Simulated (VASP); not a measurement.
# Vibrations of GaP at several levels of theory, part 2 of 3

How much do the zone-centre frequencies of GaP depend on the functional? The starting structure is a measured crystal structure from the Crystallography Open Database.

VASP 6.6.1.

Results so far: LDA T2 364.7 cm⁻¹.

## Step 3: Modes with LDA at the measured cell

Level of this step: LDA; plane waves and PAW (Ga_d, P) (VASP).

A relaxation of the atoms in the fixed cell, not shown, had nothing to move.

The input, INCAR:

```
SYSTEM = GaP
PREC = Accurate
ENCUT = 450
EDIFF = 1E-08
NELM = 100
ISMEAR = 0
SIGMA = 0.03
LREAL = .FALSE.
ALGO = Normal
GGA = CA
LORBIT = 11
LWAVE = .FALSE.
LCHARG = .FALSE.
KPAR = 2
IBRION = 8
LEPSILON = .TRUE.
ISIF = 2
```

The input, POSCAR:

```
GaP
1.0
    0.0000000000      2.7252500000      2.7252500000
    2.7252500000      0.0000000000      2.7252500000
    2.7252500000      2.7252500000      0.0000000000
Ga P
1 1
Direct
    0.0000000000      0.0000000000      0.0000000000
    0.7500000000      0.7500000000      0.7500000000
```

The input, KPOINTS:

```
Automatic mesh
0
Gamma
8 8 8
0 0 0
```

The projector-augmented-wave data sets are Ga_d and P (LDA family, release 64).

Launch:

```console
> mpirun -np 2 vasp_std
```

The program printed:

```text
[... set-up lines as in an earlier step ...]
 entering main loop
       N       E                     dE             d eps       ncg     rms          rms(c)
DAV:   1     0.725078245912E+02    0.72508E+02   -0.88503E+03   775   0.181E+03
DAV:   2    -0.510623001695E+01   -0.77614E+02   -0.74234E+02   834   0.302E+02
DAV:   3    -0.106584434528E+02   -0.55522E+01   -0.55272E+01   924   0.714E+01
DAV:   4    -0.107571285326E+02   -0.98685E-01   -0.98629E-01   948   0.105E+01
[...]
DAV:  12    -0.104398326236E+02    0.19937E-06   -0.74239E-07   985   0.124E-02    0.387E-03
DAV:  13    -0.104398326245E+02   -0.97862E-09   -0.15087E-07   904   0.397E-03    0.546E-04
DAV:  14    -0.104398326229E+02    0.16298E-08   -0.78949E-09   552   0.152E-03
   1 F= -.10439833E+02 E0= -.10439833E+02  d E =-.399075E-14
 Linear response reoptimize wavefunctions to high precision
DAV:   1    -0.104398326232E+02   -0.25557E-09   -0.23241E-09   793   0.506E-04
DAV:   2    -0.104398326231E+02    0.19099E-10   -0.17507E-10   432   0.126E-04
 Linear response G [H, r] |phi>, progress :
  Direction:   1
[...]
RMM:  16    -0.165249367090E+00    0.11300E-07   -0.64771E-07  3526   0.915E-06    0.894E-08
 first order change of Fermi-energy  -0.14324E-02
 force on displaced ion       1 direction 1 :  -9.737  -0.000  -0.000
 Born effective charge ion    1 direction 1 :   2.102   0.000   0.000
 Linear response progress:
  Degree of freedom:   2/  2
       N       E                     dE             d eps       ncg     rms          rms(c)
RMM:   1    -0.509085851355E-01   -0.50909E-01    0.41025E-03  5377   0.204E+00
RMM:   2    -0.473266460502E-01    0.35819E-02   -0.69809E-03  4347   0.610E-01    0.120E-01
RMM:   3    -0.473332778338E-01   -0.66318E-05   -0.56231E-04  4819   0.191E-01    0.582E-02
RMM:   4    -0.475840228418E-01   -0.25075E-03   -0.12796E-04  4694   0.785E-02    0.111E-02
[...]
RMM:  13    -0.475747702280E-01    0.42073E-07    0.32493E-09  4644   0.895E-06    0.142E-06
RMM:  14    -0.475747876985E-01   -0.17471E-07    0.53701E-11  3395   0.372E-06    0.419E-07
RMM:  15    -0.475747929550E-01   -0.52564E-08    0.46418E-11  1968   0.203E-06    0.418E-08
 first order change of Fermi-energy   0.12831E-02
 force on displaced ion       2 direction 1 :  -9.696  -0.000  -0.000
 Born effective charge ion    2 direction 1 :  -2.250   0.000   0.000
 Born effective charges drift removed
 Linear response finished
```

The job ended after 2 min (2 MPI ranks of Intel Xeon 6975P-C (Granite Rapids), shared host; peak memory 0.46 GiB; 3.9 min of CPU time).

OUTCAR, selected parts (step 3):

```text
  Total       -0.6886035     -0.6886035     -0.6886035      0.0000000      0.0000000      0.0000000
  in kB      -27.2540319    -27.2540319    -27.2540319      0.0000000      0.0000000      0.0000000
  external PRESSURE =     -27.2540319 kB  Pullay stress =       0.0000000 kB

 POSITION                                       TOTAL-FORCE (eV/Angst)
 -----------------------------------------------------------------------------------
      0.00000      0.00000      0.00000        -0.000000     -0.000000     -0.000000
      4.08788      4.08788      4.08788         0.000000      0.000000      0.000000
 -----------------------------------------------------------------------------------
    total drift:                               -0.000001     -0.000001     -0.000000

 MACROSCOPIC STATIC DIELECTRIC TENSOR (including local field effects in DFT)
 ------------------------------------------------------
          11.910725    -0.000000     0.000000
[... 6 lines left out ...]
           2.185188     0.000000     0.000000
           0.000000     2.185188     0.000000
           0.000000     0.000000     2.185188
 ------------------------------------------------------

[... 1 part as in an earlier step ...]

[... 1 further part left out ...]
```

With LDA at the measured cell the mode is T2 350.9 cm⁻¹, -13.8 cm⁻¹ from LDA.

## Step 4: Modes with PBEsol

PBEsol restores the gradient expansion of exchange and is tuned for the cells of solids. The cell comes from a relaxation at this level, not shown (40.14 Å³).

Changes to INCAR since step 3:

```diff
@@ -9,3 +9,3 @@
 ALGO = Normal
-GGA = CA
+GGA = PS
 LORBIT = 11
```

The input, POSCAR:

```
GaP
1.0
    0.0000000000      2.7175227366      2.7175227366
    2.7175227366      0.0000000000      2.7175227366
    2.7175227366      2.7175227366      0.0000000000
Ga P
1 1
Direct
    0.0000000000      0.0000000000      0.0000000000
    0.7500000000      0.7500000000      0.7500000000
```

KPOINTS is that of step 3.

Potentials, in the order of the species: Ga_d and P (PBE family, release 64).

Launch:

```console
> mpirun -np 2 vasp_std
```

The program printed:

```text
[banner, memory and clock lines left out]
running    2 mpi-ranks, on    1 nodes
[...]
|                                                                             |
|               ----> ADVICE to this user running VASP <----                  |
|                                                                             |
|     You enforced a specific xc type in the INCAR file but a different       |
|     [... a line on the potential file left out ...]
|     I HOPE YOU KNOW WHAT YOU ARE DOING!                                     |
|                                                                             |

 LDA part: xc-table for (Slater+PW92), standard interpolation
 POSCAR, INCAR and KPOINTS ok, starting setup
[...]
entering main loop
       N       E                     dE             d eps       ncg     rms          rms(c)
DAV:   1     0.765519698444E+02    0.76552E+02   -0.88546E+03   762   0.187E+03
DAV:   2    -0.422514746989E+01   -0.80777E+02   -0.77686E+02   824   0.308E+02
[...]
RMM:  18    -0.163277830024E+00    0.14650E-08   -0.22278E-07  3455   0.555E-06    0.245E-08
 first order change of Fermi-energy   0.68071E-02
 force on displaced ion       1 direction 1 : -10.035   0.000   0.000
 Born effective charge ion    1 direction 1 :   2.117   0.000   0.000
 Linear response progress:
  Degree of freedom:   2/  2
       N       E                     dE             d eps       ncg     rms          rms(c)
RMM:   1    -0.503438182561E-01   -0.50344E-01    0.89809E-03  5337   0.207E+00
RMM:   2    -0.470496021188E-01    0.32942E-02   -0.69815E-03  4360   0.615E-01    0.117E-01
RMM:   3    -0.470955672192E-01   -0.45965E-04   -0.54334E-04  4828   0.189E-01    0.581E-02
RMM:   4    -0.473963380085E-01   -0.30077E-03   -0.12306E-04  4705   0.766E-02    0.110E-02
[...]
RMM:  11    -0.473932163014E-01   -0.40475E-07    0.46624E-09  4909   0.540E-05    0.688E-06
RMM:  12    -0.473932328492E-01   -0.16548E-07    0.45592E-10  4850   0.226E-05    0.203E-06
RMM:  13    -0.473932290403E-01    0.38089E-08    0.14278E-09  4631   0.901E-06    0.108E-06
 first order change of Fermi-energy  -0.64099E-02
 force on displaced ion       2 direction 1 :  -9.983  -0.000  -0.000
 Born effective charge ion    2 direction 1 :  -2.253   0.000   0.000
 Born effective charges drift removed
 Linear response finished
```

The job ended after 2.6 min (2 MPI ranks; peak memory 0.48 GiB).

From OUTCAR (step 4):

```text
  Total       -0.0004982     -0.0004982     -0.0004982      0.0000000     -0.0000000      0.0000000
  in kB       -0.0198870     -0.0198870     -0.0198870      0.0000000     -0.0000000      0.0000000
  external PRESSURE =      -0.0198870 kB  Pullay stress =       0.0000000 kB

 POSITION                                       TOTAL-FORCE (eV/Angst)
 -----------------------------------------------------------------------------------
      0.00000      0.00000      0.00000        -0.000000     -0.000000     -0.000000
      4.07628      4.07628      4.07628         0.000000      0.000000      0.000000
 -----------------------------------------------------------------------------------
    total drift:                               -0.000001     -0.000001     -0.000000

 MACROSCOPIC STATIC DIELECTRIC TENSOR (including local field effects in DFT)
 ------------------------------------------------------
          11.469366     0.000000     0.000000
[... 6 lines left out ...]
           2.156369    -0.000000    -0.000000
          -0.000000     2.156369    -0.000000
          -0.000000    -0.000000     2.156369
 ------------------------------------------------------

[... 1 part as in an earlier step ...]

[... 1 further part left out ...]
```

With PBEsol the mode is T2 356.1 cm⁻¹, -8.6 cm⁻¹ from LDA.

## Step 5: Modes with PBE

PBE, the usual starting point, adds the gradient of the density. The cell comes from a relaxation at this level, not shown (41.67 Å³).

Changes to INCAR since step 4:

```diff
@@ -9,3 +9,3 @@
 ALGO = Normal
-GGA = PS
+GGA = PE
 LORBIT = 11
```

The input, POSCAR:

```
GaP
1.0
    0.0000000000      2.7516506864      2.7516506864
    2.7516506864      0.0000000000      2.7516506864
    2.7516506864      2.7516506864      0.0000000000
Ga P
1 1
Direct
    0.0000000000      0.0000000000      0.0000000000
    0.7500000000      0.7500000000      0.7500000000
```

KPOINTS is that of step 4.

Launch:

```console
> mpirun -np 2 vasp_std
```

The program printed:

```text
[banner, memory and clock lines left out]
running    2 mpi-ranks, on    1 nodes
[...]
LDA part: xc-table for (Slater+PW92), standard interpolation
 POSCAR, INCAR and KPOINTS ok, starting setup
[...]
entering main loop
       N       E                     dE             d eps       ncg     rms          rms(c)
DAV:   1     0.767215138045E+02    0.76722E+02   -0.86567E+03   762   0.184E+03
DAV:   2    -0.376095830592E+01   -0.80482E+02   -0.77515E+02   849   0.313E+02
DAV:   3    -0.928012323005E+01   -0.55192E+01   -0.54945E+01   919   0.705E+01
DAV:   4    -0.938370346180E+01   -0.10358E+00   -0.10355E+00   929   0.108E+01
[...]
DAV:  13    -0.912249645639E+01   -0.40504E-06   -0.14022E-06   854   0.117E-02    0.176E-03
DAV:  14    -0.912249642548E+01    0.30909E-07   -0.92175E-08   954   0.350E-03    0.156E-03
DAV:  15    -0.912249642010E+01    0.53833E-08   -0.91434E-09   600   0.930E-04
   1 F= -.91224964E+01 E0= -.91224964E+01  d E =-.706013E-19
 Linear response reoptimize wavefunctions to high precision
[...]
RMM:  17    -0.162849043502E+00    0.27884E-07   -0.19903E-07  3601   0.684E-06    0.579E-08
 first order change of Fermi-energy   0.35746E-02
 force on displaced ion       1 direction 1 :  -9.391   0.000   0.000
 Born effective charge ion    1 direction 1 :   2.198   0.000   0.000
 Linear response progress:
  Degree of freedom:   2/  2
       N       E                     dE             d eps       ncg     rms          rms(c)
RMM:   1    -0.506909172033E-01   -0.50691E-01    0.96139E-03  5318   0.199E+00
RMM:   2    -0.473254804426E-01    0.33654E-02   -0.67083E-03  4368   0.585E-01    0.116E-01
RMM:   3    -0.474069159304E-01   -0.81435E-04   -0.46931E-04  4805   0.177E-01    0.581E-02
RMM:   4    -0.477487277969E-01   -0.34181E-03   -0.11082E-04  4683   0.749E-02    0.115E-02
[...]
RMM:  11    -0.477551009950E-01   -0.67563E-07    0.34166E-09  4868   0.612E-05    0.125E-05
RMM:  12    -0.477551154217E-01   -0.14427E-07    0.17243E-09  4904   0.252E-05    0.464E-06
RMM:  13    -0.477551105355E-01    0.48862E-08    0.56427E-10  4814   0.942E-06    0.122E-06
 first order change of Fermi-energy  -0.31447E-02
 force on displaced ion       2 direction 1 :  -9.388  -0.000  -0.000
 Born effective charge ion    2 direction 1 :  -2.329   0.000   0.000
 Born effective charges drift removed
 Linear response finished
```

Wall time 3 min (2 MPI ranks); peak memory 0.5 GiB; 6 min of CPU time.

OUTCAR, selected parts (step 5):

```text
  Total        0.0070039      0.0070039      0.0070039     -0.0000000      0.0000000     -0.0000000
  in kB        0.2693025      0.2693025      0.2693025     -0.0000000      0.0000000     -0.0000000
  external PRESSURE =       0.2693025 kB  Pullay stress =       0.0000000 kB

 POSITION                                       TOTAL-FORCE (eV/Angst)
 -----------------------------------------------------------------------------------
      0.00000      0.00000      0.00000        -0.000000     -0.000000     -0.000000
      4.12748      4.12748      4.12748         0.000000      0.000000      0.000000
 -----------------------------------------------------------------------------------
    total drift:                               -0.000003     -0.000003     -0.000003

 MACROSCOPIC STATIC DIELECTRIC TENSOR (including local field effects in DFT)
 ------------------------------------------------------
          11.573416    -0.000000     0.000000
           0.000000    11.573416    -0.000000
          -0.000000    -0.000000    11.573416
 ------------------------------------------------------

 MACROSCOPIC STATIC DIELECTRIC TENSOR IONIC CONTRIBUTION
 ------------------------------------------------------
           2.376026     0.000000     0.000000
           0.000000     2.376026     0.000000
           0.000000     0.000000     2.376026
 ------------------------------------------------------

[... 1 part as in an earlier step ...]

[... 1 further part left out ...]
```

With PBE the mode is T2 345.0 cm⁻¹, -19.7 cm⁻¹ from LDA.

## Step 6: Modes with PBEsol + D3(BJ)

D3 with Becke-Johnson damping keeps a finite attraction at short range. The cell comes from a relaxation at this level, not shown (39.10 Å³).

Changes to INCAR since step 5:

```diff
@@ -9,3 +9,4 @@
 ALGO = Normal
-GGA = PE
+GGA = PS
+IVDW = 12
 LORBIT = 11
@@ -14,4 +15,6 @@
 KPAR = 2
-IBRION = 8
-LEPSILON = .TRUE.
+IBRION = 6
+NFREE = 2
+POTIM = 0.015
+NSW = 1
 ISIF = 2
```

The input, POSCAR:

```
GaP
1.0
    0.0000000000      2.6938574158      2.6938574158
    2.6938574158      0.0000000000      2.6938574158
    2.6938574158      2.6938574158      0.0000000000
Ga P
1 1
Direct
    0.0000000000      0.0000000000      0.0000000000
    0.7500000000      0.7500000000      0.7500000000
```

KPOINTS is that of step 5.

Launch:

```console
> mpirun -np 2 vasp_std
```

The program printed:

```text
[banner, memory and clock lines left out]
running    2 mpi-ranks, on    1 nodes
[...]
[... a notice as in an earlier step ...]

 LDA part: xc-table for (Slater+PW92), standard interpolation
 POSCAR, INCAR and KPOINTS ok, starting setup
[...]
entering main loop
       N       E                     dE             d eps       ncg     rms          rms(c)
DAV:   1     0.743444449813E+02    0.74344E+02   -0.87382E+03   762   0.183E+03
DAV:   2    -0.467719460876E+01   -0.79022E+02   -0.76224E+02   829   0.307E+02
DAV:   3    -0.101200801130E+02   -0.54429E+01   -0.54111E+01   949   0.712E+01
DAV:   4    -0.102097579464E+02   -0.89678E-01   -0.89628E-01   915   0.101E+01
[...]
DAV:  14    -0.991305976107E+01    0.36842E-07   -0.17879E-08   741   0.171E-03    0.660E-04
DAV:  15    -0.991305974920E+01    0.11870E-07   -0.53429E-09   512   0.556E-04    0.243E-05
DAV:  16    -0.991305974848E+01    0.72396E-09   -0.73019E-10   407   0.300E-04
   1 F= -.10495383E+02 E0= -.10495383E+02  d E =-.134180E-22
[... from here on, the cycles between the ionic steps are left out ...]
   2 F= -.10494185E+02 E0= -.10494185E+02  d E =-.593800E-17
   3 F= -.10494185E+02 E0= -.10494185E+02  d E =-.598838E-17
   4 F= -.10494187E+02 E0= -.10494187E+02  d E =-.602361E-17
   5 F= -.10494187E+02 E0= -.10494187E+02  d E =-.600484E-17
 Finite differences progress:
  Degree of freedom:   2/  2
  Displacement:        2/  2
  Total:               4/  4
```

Run time: 46 s. Hardware: 2 MPI ranks; peak memory 0.41 GiB; 88 s of CPU time.

From OUTCAR (step 6):

```text
 Edisp (eV)   -0.58232

 Edisp (eV)   -0.58232

  Total       0.00073     0.00363     0.00363     0.00000    -0.13008     0.00000
  in kB       0.02972     0.14867     0.14867     0.00000    -5.33058     0.00000
  external pressure =        0.11 kB  Pullay stress =        0.00 kB

 POSITION                                       TOTAL-FORCE (eV/Angst)
 -----------------------------------------------------------------------------------
      0.00000      0.00000      0.00000        -0.159541      0.000000      0.000000
      4.02579      4.04079      4.04079         0.159541      0.000000      0.000000
 -----------------------------------------------------------------------------------
    total drift:                               -0.000117     -0.000001     -0.000001

  FREE ENERGIE OF THE ION-ELECTRON SYSTEM (eV)
  ---------------------------------------------------
  free  energy   TOTEN  =       -10.4941866035 eV

  energy  without entropy=      -10.4941866035  energy(sigma->0) =      -10.49418660

[... 1 part as in an earlier step ...]

[... 2 further parts left out ...]
[key lines of the parts left out:]
E-fermi :   5.1385
```

The last energy, forces and stress in OUTCAR belong to the last displaced cell, not to that of POSCAR.

With PBEsol + D3(BJ) the mode is T2 367.3 cm⁻¹, +2.6 cm⁻¹ from LDA.

## Step 7: Modes with r2SCAN

r2SCAN adds the kinetic-energy density, costs more than a GGA and is run with LASPH. The cell comes from a relaxation at this level, not shown (40.43 Å³).

Changes to INCAR since step 6:

```diff
@@ -9,4 +9,4 @@
 ALGO = Normal
-GGA = PS
-IVDW = 12
+METAGGA = R2SCAN
+LASPH = .TRUE.
 LORBIT = 11
```

The input, POSCAR:

```
GaP
1.0
    0.0000000000      2.7241970356      2.7241970356
    2.7241970356      0.0000000000      2.7241970356
    2.7241970356      2.7241970356      0.0000000000
Ga P
1 1
Direct
    0.0000000000      0.0000000000      0.0000000000
    0.7500000000      0.7500000000      0.7500000000
```

KPOINTS is that of step 6.

Launch:

```console
> mpirun -np 2 vasp_std
```

The program printed:

```text
[banner, memory and clock lines left out]
running    2 mpi-ranks, on    1 nodes
[...]
[... a notice as in an earlier step ...]

 LDA part: xc-table for (None), standard interpolation
 POSCAR, INCAR and KPOINTS ok, starting setup
[...]
entering main loop
       N       E                     dE             d eps       ncg     rms          rms(c)
DAV:   1     0.609353948911E+02    0.60935E+02   -0.90675E+03   775   0.187E+03
DAV:   2    -0.180478041532E+02   -0.78983E+02   -0.75765E+02   839   0.312E+02
DAV:   3    -0.236451738199E+02   -0.55974E+01   -0.55743E+01   924   0.738E+01
DAV:   4    -0.237379480296E+02   -0.92774E-01   -0.92729E-01   961   0.104E+01
[...]
DAV:  13    -0.214619768636E+02   -0.45518E-06   -0.22875E-07  1002   0.764E-03    0.115E-03
DAV:  14    -0.214619772871E+02   -0.42346E-06   -0.15890E-08   687   0.139E-03    0.740E-04
DAV:  15    -0.214619772891E+02   -0.20532E-08   -0.18029E-08   533   0.339E-03
   1 F= -.21461977E+02 E0= -.21461977E+02  d E =-.805441E-18
[... from here on, the cycles between the ionic steps are left out ...]
   2 F= -.21460849E+02 E0= -.21460849E+02  d E =-.340850E-12
   3 F= -.21460854E+02 E0= -.21460854E+02  d E =-.348036E-12
   4 F= -.21460824E+02 E0= -.21460824E+02  d E =-.361852E-12
   5 F= -.21460820E+02 E0= -.21460820E+02  d E =-.352768E-12
 Finite differences progress:
  Degree of freedom:   2/  2
  Displacement:        2/  2
  Total:               4/  4
```

It took 3.7 min on 2 MPI ranks; peak memory 0.42 GiB; 7.2 min of CPU time.

OUTCAR, selected parts (step 7):

```text
  Total        0.0005584      0.0030657      0.0030657      0.0000000     -0.1122672      0.0000000
  in kB        0.0221270      0.1214762      0.1214762      0.0000000     -4.4485445      0.0000000
  external PRESSURE =       0.0883598 kB  Pullay stress =       0.0000000 kB

 POSITION                                       TOTAL-FORCE (eV/Angst)
 -----------------------------------------------------------------------------------
      0.00000      0.00000      0.00000        -0.154628      0.000000      0.000000
      4.07130      4.08630      4.08630         0.154628     -0.000000     -0.000000
 -----------------------------------------------------------------------------------
    total drift:                               -0.001887      0.000006      0.000006

  FREE ENERGIE OF THE ION-ELECTRON SYSTEM (eV)
  ---------------------------------------------------
  free  energy   TOTEN  =       -21.4608202535 eV

  energy  without entropy=      -21.4608202535  energy(sigma->0) =      -21.46082025

[... 1 part as in an earlier step ...]

[... 2 further parts left out ...]
[key lines of the parts left out:]
E-fermi :   4.6493
```

With r2SCAN the mode is T2 360.2 cm⁻¹, -4.5 cm⁻¹ from LDA.

## Rerun: too coarse a k mesh for the dielectric tensor

The dielectric tensor of the phonon run in step 3 comes from a 8×8×8 mesh. It converges far more slowly with the k mesh than the energy does, because the transitions with the least energy weigh most and often lie in a small part of the zone. VASP doesn't warn of that, so only denser meshes can show it.

The rerun has a denser mesh (without the modes, to save time). Changes to INCAR:

```diff
-KPAR = 2
+KPAR = 8
-IBRION = 8
```

KPOINTS:

```
Automatic mesh
0
Gamma
24 24 24
0 0 0
```

KPAR shares the k points among the ranks. The runs of the test:

| run | k mesh | ε∞ xx | wall time |
| --- | --- | --- | --- |
| first run | 8×8×8 | 11.911 | 2 min |
| the same again | 8×8×8 | 11.911 | 62 s |
| test | 12×12×12 | 10.984 | 83 s |
| test | 16×16×16 | 10.860 | 3 min |
| rerun | 24×24×24 | 10.837 | 9 min |

The last step of the series changes these results by at most 0.023 in ε∞, which is about how well the rerun is converged in this setting. The first run was on 2 MPI ranks of Intel Xeon 6975P-C (Granite Rapids), shared host. The new runs used another build of VASP 6.6.1, on 8 MPI ranks of AMD EPYC (Zen 3) in a virtual machine, shared host.

The same test was made on these other runs of the study:

| run | quantity | first | rerun | wall time, on various hosts |
| --- | --- | --- | --- | --- |
| PBEsol phonon run (step 4), rerun on 16×16×16 | ε∞ xx | 11.469 | 10.585 | 2.6 min (2 ranks) → 2.5 min (8 ranks) |
| PBE phonon run (step 5), rerun on 24×24×24 | ε∞ xx | 11.573 | 10.590 | 3 min (2 ranks) → 5.5 min (8 ranks) |

ε∞ xx goes from 11.911 to 10.837 (-9.0 %). The new values replace the first ones. Whatever else rests on the first run is still printed as it gave it, and may be off too.

(Part 2 of 3 ends here.)

[Lines on the potential files, build, host, timing and source positions are cut from VASP's logs without a mark.]

[Logs are printed without paths, hosts, clocks, repeated set-up lines and the standing remarks that a program may print on its own settings, such as how far it seeks lower states.]

[Hosts, paths, dates, database ids (printed as entryN), source tags and the programs' standing remarks are cut or masked in the printed files.]
